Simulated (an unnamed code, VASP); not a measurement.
## WSeS in two plane-wave programs

Aim: how closely do two programs agree when they are given the same cell, functional and k mesh? The cell is taken from a series of runs on this material, whose earlier steps may have relaxed, scaled, displaced or heated it; both programs get it as it stands.

Main program and level: unnamed code; plane waves, with VASP 6.6.1 beside it; PBEsol.

## Step 1: The starting structure

The cell holds 3 atoms: 1 W, 1 S and 1 Se. Cell: a = 3.207 Å, b = 3.279 Å, c = 30.400 Å, α = 90.0°, β = 90.0°, γ = 119.3°. Vacuum lies along c.

## Step 2: unnamed code: zone-centre phonons, PBEsol, pair 1

The unnamed code runs on its PAW soft_1 files.

Second derivatives magnify differences that forces hide, and they need a tight electronic threshold.

Contents of input.yaml:

```yaml
crystal:
  lattice:
    - [3.2069962185, 0.0, 0.0]
    - [-1.6034981092, 2.860660401, 0.0]
    - [0.0, 0.0, 30.4]
  atoms:
    - { symbol: W, position: [0.3345150415, 0.6690300829, 0.3297427527] }
    - { symbol: S, position: [0.6659831381, 0.3319662762, 0.3795967241] }
    - { symbol: Se, position: [0.6661684871, 0.3323369742, 0.2742131547] }
  periodic: [true, true, false]
kpoints:
  mp_grid: { grid: [12, 12, 1] }
hamiltonian:
  xc: pbesol
  pseudopotentials: { kind: paw, paw: { folder: soft_1 }, xc_functional: pbe }
scf:
  occupations: { method: fixed }
output:
  eigenvalues: true
phonons:
  method: dfpt
```

Launch:

```
$ dft run input.yaml --threads 4 --pin off --max-ram 16384MiB --backend cpu --events-out ev --progress --plain --runs-dir out
```

Numbers of over 12 decimals in the logs are rounded to 6 here.

Log:

```text
zone centre: on kpoints.mp_grid the ground state, and the responses unless they are solved on pairs of k-points, stand on 43 of the mesh's 144 k-points, reduced under 2 symmetry operations, with k and −k counted as one. Each operation leaves every solved displacement unchanged or reverses it
Engine: dft, aarch64-unknown-linux-gnu
Pseudopotentials: kind: paw
Pseudopotential: W, paw, valence charge 14, recommended cutoff 420 eV (normal), soft_1/W.paw
Pseudopotential: S, paw, valence charge 6, recommended cutoff 420 eV (normal), soft_1/S.paw
Pseudopotential: Se, paw, valence charge 16, recommended cutoff 420 eV (normal), soft_1/Se.paw
Functional definition: PBEsol
  exchange = pbesol_x
  correlation = pbesol_c
Crystal: 3 atoms, lattice volume = 278.893 Å³
Basis set: ecut = 420 eV, 5549 PW (Γ), exchange–correlation on 48×48×432 points (8 copies of the dense FFT grid, shifted against one another)
Bands: 22, of which v1, the nominal top of the filled ones, is band 18 counted from 1 (17 counted from 0)
Symmetry: 2 space group operations
k-points: 43 of 144 (time reversal used)
Non-local potential: W, projectors of the file, l = 0: 3, l = 1: 2, l = 2: 2, l = 3: 1
Non-local potential: S, projectors of the file, l = 0: 2, l = 1: 2, l = 2: 1
Non-local potential: Se, projectors of the file, l = 0: 2, l = 1: 2, l = 2: 3, l = 3: 1
PAW form: soft (Blöchl's): semilocal exchange-correlation on the pseudo side does not see the compensation charge
PAW frozen core: W, regenerated for the run's functional, and the local potential with it (the file was generated under x = pbe(κ = 0.804, μ = 0.219515), c = pbe(β = 0.066725))
PAW frozen core: S, regenerated for the run's functional, and the local potential with it (the file was generated under x = pbe(κ = 0.804, μ = 0.219515), c = pbe(β = 0.066725))
PAW frozen core: Se, regenerated for the run's functional, and the local potential with it (the file was generated under x = pbe(κ = 0.804, μ = 0.219515), c = pbe(β = 0.066725))
PAW one-centre angular grid: W, 590 points (default); XC on 64 Gauss nodes
PAW one-centre angular grid: S, 110 points (default); XC on 64 Gauss nodes
PAW one-centre angular grid: Se, 590 points (default); XC on 64 Gauss nodes
Initial density: superposition of atomic densities (neutral atoms: chi_scale 0, normalization atom)
Initial wavefunctions: pseudopotential atomic-orbital guess
Functional: x = pbesol(κ = 0.804, μ = 0.123457), c = pbesol(β = 0.046)
SCF iter   1: F=—  HF=-16569.245118 eV  |F-HF|=—  |Δ(HF+E_count)|=         —  Δρ=1.80e-2  dr2=1.40e0  ethr=3.10e-3  ⟨swp⟩=7.3  Hψ=5431  notcnv=0  defer=76
preconditioner: auto → Resta (q_TF=auto, 1.940 Å⁻¹)  ε∞=2.2  [insulator: Δε(μ)=1.459 eV  Ē_g=8.742 eV  n_scr=18 (ndim 8)  ℏωp=9.4 eV  f_vac=0.764  ε∞_Penn≈2.2  vacuum switching on, ρ_ref=5.5e-3 e/Å³]
SCF iter   2: F=—  HF=-16568.959932 eV  |F-HF|=—  |Δ(HF+E_count)|=   2.85e-1  Δρ=9.20e-3  dr2=9.36e-1  ethr=3.10e-3  ⟨swp⟩=4.5  Hψ=2173  notcnv=0  defer=84
SCF iter   3: F=—  HF=-16568.958366 eV  |F-HF|=—  |Δ(HF+E_count)|=   1.57e-3  Δρ=6.79e-3  dr2=1.12e0  ethr=2.60e-3  ⟨swp⟩=4.1  Hψ=1605  notcnv=0  defer=74
SCF iter   4: F=—  HF=-16568.848545 eV  |F-HF|=—  |Δ(HF+E_count)|=   1.10e-1  Δρ=2.33e-3  dr2=1.32e-2  ethr=2.60e-3  ⟨swp⟩=3.2  Hψ=1517  notcnv=0  defer=81
SCF iter   5: F=—  HF=-16568.855363 eV  |F-HF|=—  |Δ(HF+E_count)|=   6.82e-3  Δρ=1.51e-3  dr2=8.14e-3  ethr=3.67e-5  ⟨swp⟩=4.5  Hψ=2359  notcnv=0  defer=86
SCF iter   6: F=—  HF=-16568.854008 eV  |F-HF|=—  |Δ(HF+E_count)|=   1.35e-3  Δρ=5.32e-4  dr2=1.31e-3  ethr=2.26e-5  ⟨swp⟩=3.6  Hψ=1976  notcnv=0  defer=86
SCF iter   7: F=—  HF=-16568.853927 eV  |F-HF|=—  |Δ(HF+E_count)|=   8.16e-5  Δρ=1.61e-4  dr2=1.36e-4  ethr=3.65e-6  ⟨swp⟩=2.6  Hψ=1624  notcnv=0  defer=86
SCF iter   8: F=—  HF=-16568.853937 eV  |F-HF|=—  |Δ(HF+E_count)|=   1.04e-5  Δρ=3.52e-5  dr2=3.77e-6  ethr=3.77e-7  ⟨swp⟩=3.3  Hψ=1760  notcnv=0  defer=86
SCF iter   9: F=—  HF=-16568.853930 eV  |F-HF|=—  |Δ(HF+E_count)|=   7.04e-6  Δρ=1.11e-5  dr2=7.37e-7  ethr=1.05e-8  ⟨swp⟩=3.6  Hψ=2213  notcnv=0  defer=84
SCF iter  10: F=—  HF=-16568.853930 eV  |F-HF|=—  |Δ(HF+E_count)|=   8.95e-8  Δρ=3.20e-6  dr2=3.29e-8  ethr=2.05e-9  ⟨swp⟩=3.4  Hψ=2085  notcnv=0  defer=84
SCF iter  11: F=—  HF=-16568.853930 eV  |F-HF|=—  |Δ(HF+E_count)|=   9.30e-9  Δρ=9.97e-7  dr2=4.12e-9  ethr=9.14e-11  ⟨swp⟩=3.7  Hψ=2120  notcnv=0  defer=83
SCF iter  12: F=—  HF=-16568.853930 eV  |F-HF|=—  |Δ(HF+E_count)|=   4.27e-9  Δρ=5.43e-7  dr2=5.55e-9  ethr=1.15e-11  ⟨swp⟩=3.7  Hψ=2152  notcnv=0  defer=83
SCF iter  13: F=—  HF=-16568.853930 eV  |F-HF|=—  |Δ(HF+E_count)|=  1.46e-11  Δρ=2.19e-7  dr2=3.81e-10  ethr=1.15e-11  ⟨swp⟩=2.3  Hψ=1137  notcnv=0  defer=83
SCF iter  14: F=-16568.853930 eV  HF=-16568.853930 eV  |F-HF|=1.64e-10  |Δ(HF+E_count)|=  2.51e-10  Δρ=4.87e-8  dr2=1.33e-11  ethr=1.00e-12  ⟨swp⟩=21.0  Hψ=9899  notcnv=0
SCF 1 converged in 14 iterations: F = -16568.853930 eV  dr2 = 1.33e-11
  Residual-converged pass: ⟨swp⟩=1.0  Hψ=1120  notcnv=0  max |occ|·‖R‖ = 7.0e-9 eV (tolerance 1.0e-8 eV)  dr2=1.33e-11  dr2_onsite=4.22e-13  max |Δocc| = 0.0e0
  greatest PAW one-centre occupation: 1.000 electrons in one spin orbital (limit 2), on the Se atom at site 2 (counted from 0), in its partial waves of l = 2
DFPT response loops at Γ: preconditioner auto → none (the input reference at scf.mixing.eps_inf says where Resta's filter doesn't serve); β = 0.50; Broyden in place of MSR1
SCF converged after 14 iterations
Free energy (F): -16568.853930 eV
Harris-Foulkes:  -16568.853930 eV  (|F-HF|=1.64e-10)
Internal energy: -16568.853930 eV  (E = F + TS)
E sigma→0 (E₀):  -16568.853930 eV
Fermi energy:    -5.480382 eV
--- Per-component energies (eV) ---
  E_band       = -1145.464171
  E_kinetic    = 638.643294
  E_local      = -81732.794171  (includes V_loc(G=0)·N_el)
  E_nonlocal   = -340.648822
  E_hartree    = 40528.214647
  E_xc         = -438.660893
  E_vxc        = -404.273505  (∫ρ·V_xc dr)
  E_paw        = -11129.555226  (= ΣΔE_a)
  E_vpaw       = -362.819927  (= ΣTr[D̂ρ^β])
  E_aug_tail   = -0.000222  (compensation charges beyond the density's cutoff)
  E_ewald      = 35904.655204
  E_core_change = 1.292259  (= ΣΔE_core)
  E_smearing   = -0.000000  (= −TS)
  E_closure    = -0.000000  (closes the sum)
  Σ components = -16568.853930   (vs F -16568.853930, Δ=0.00e0)
--- Band table (eV; the first three rows and the last of 43) ---
  k-point 0: bands = [... 14 lower, -7.6305, -6.9787, -6.7440, -5.4804, -2.6662, -2.4910, -2.4556, -2.1458]
  k-point 1: bands = [... 14 lower, -7.8994, -6.8946, -6.8807, -5.5495, -2.8583, -2.7450, -2.3526, -2.2158]
  k-point 2: bands = [... 14 lower, -7.9134, -7.1233, -6.9360, -5.8429, -3.3342, -2.7402, -2.5662, -1.8406]
  k-point 42: bands = [... 14 lower, -8.9846, -8.6811, -7.2887, -6.1305, -3.2669, -2.3503, -2.2056, -0.6795]
--- Phonons (Γ-DFPT): 9 representative perturbations + reference, on 43 of 144 k-points (Σ response iterations 42) ---
  k mesh reduced under 2 symmetry operations, with k and −k counted as one. Each operation leaves every solved displacement unchanged or reverses it
  ASR residual: 6.400e-5 → 0.000e0 eV/Å²; symmetrization residual: 6.334e-6 eV/Å²
  ASR residual per site (eV/Å²): 3.31e-5 6.40e-5 2.54e-5
  Γ frequencies (cm⁻¹): 0.00 0.00 0.00 198.74 202.25 278.97 321.86 328.69 412.93
  non-analytic LO–TO correction: not included (Born effective charges unavailable; polar crystals: no LO–TO splitting at Γ)
```

Run time: 1.7 min. Hardware: 4 threads of Arm Neoverse V1, shared host; peak memory 1.3 GiB.

(Continued in part 2 of 3.)

[Lines on the potential files, build, host, timing and source positions are cut from VASP's logs without a mark.]

[Logs are printed without paths, hosts, clocks, repeated set-up lines and the standing remarks that a program may print on its own settings, such as how far it seeks lower states.]

[Hosts, paths, dates, database ids (printed as entryN), source tags and the programs' standing remarks are cut or masked in the printed files.]

[VASP runs that did not converge can be left out without a line of their own.]
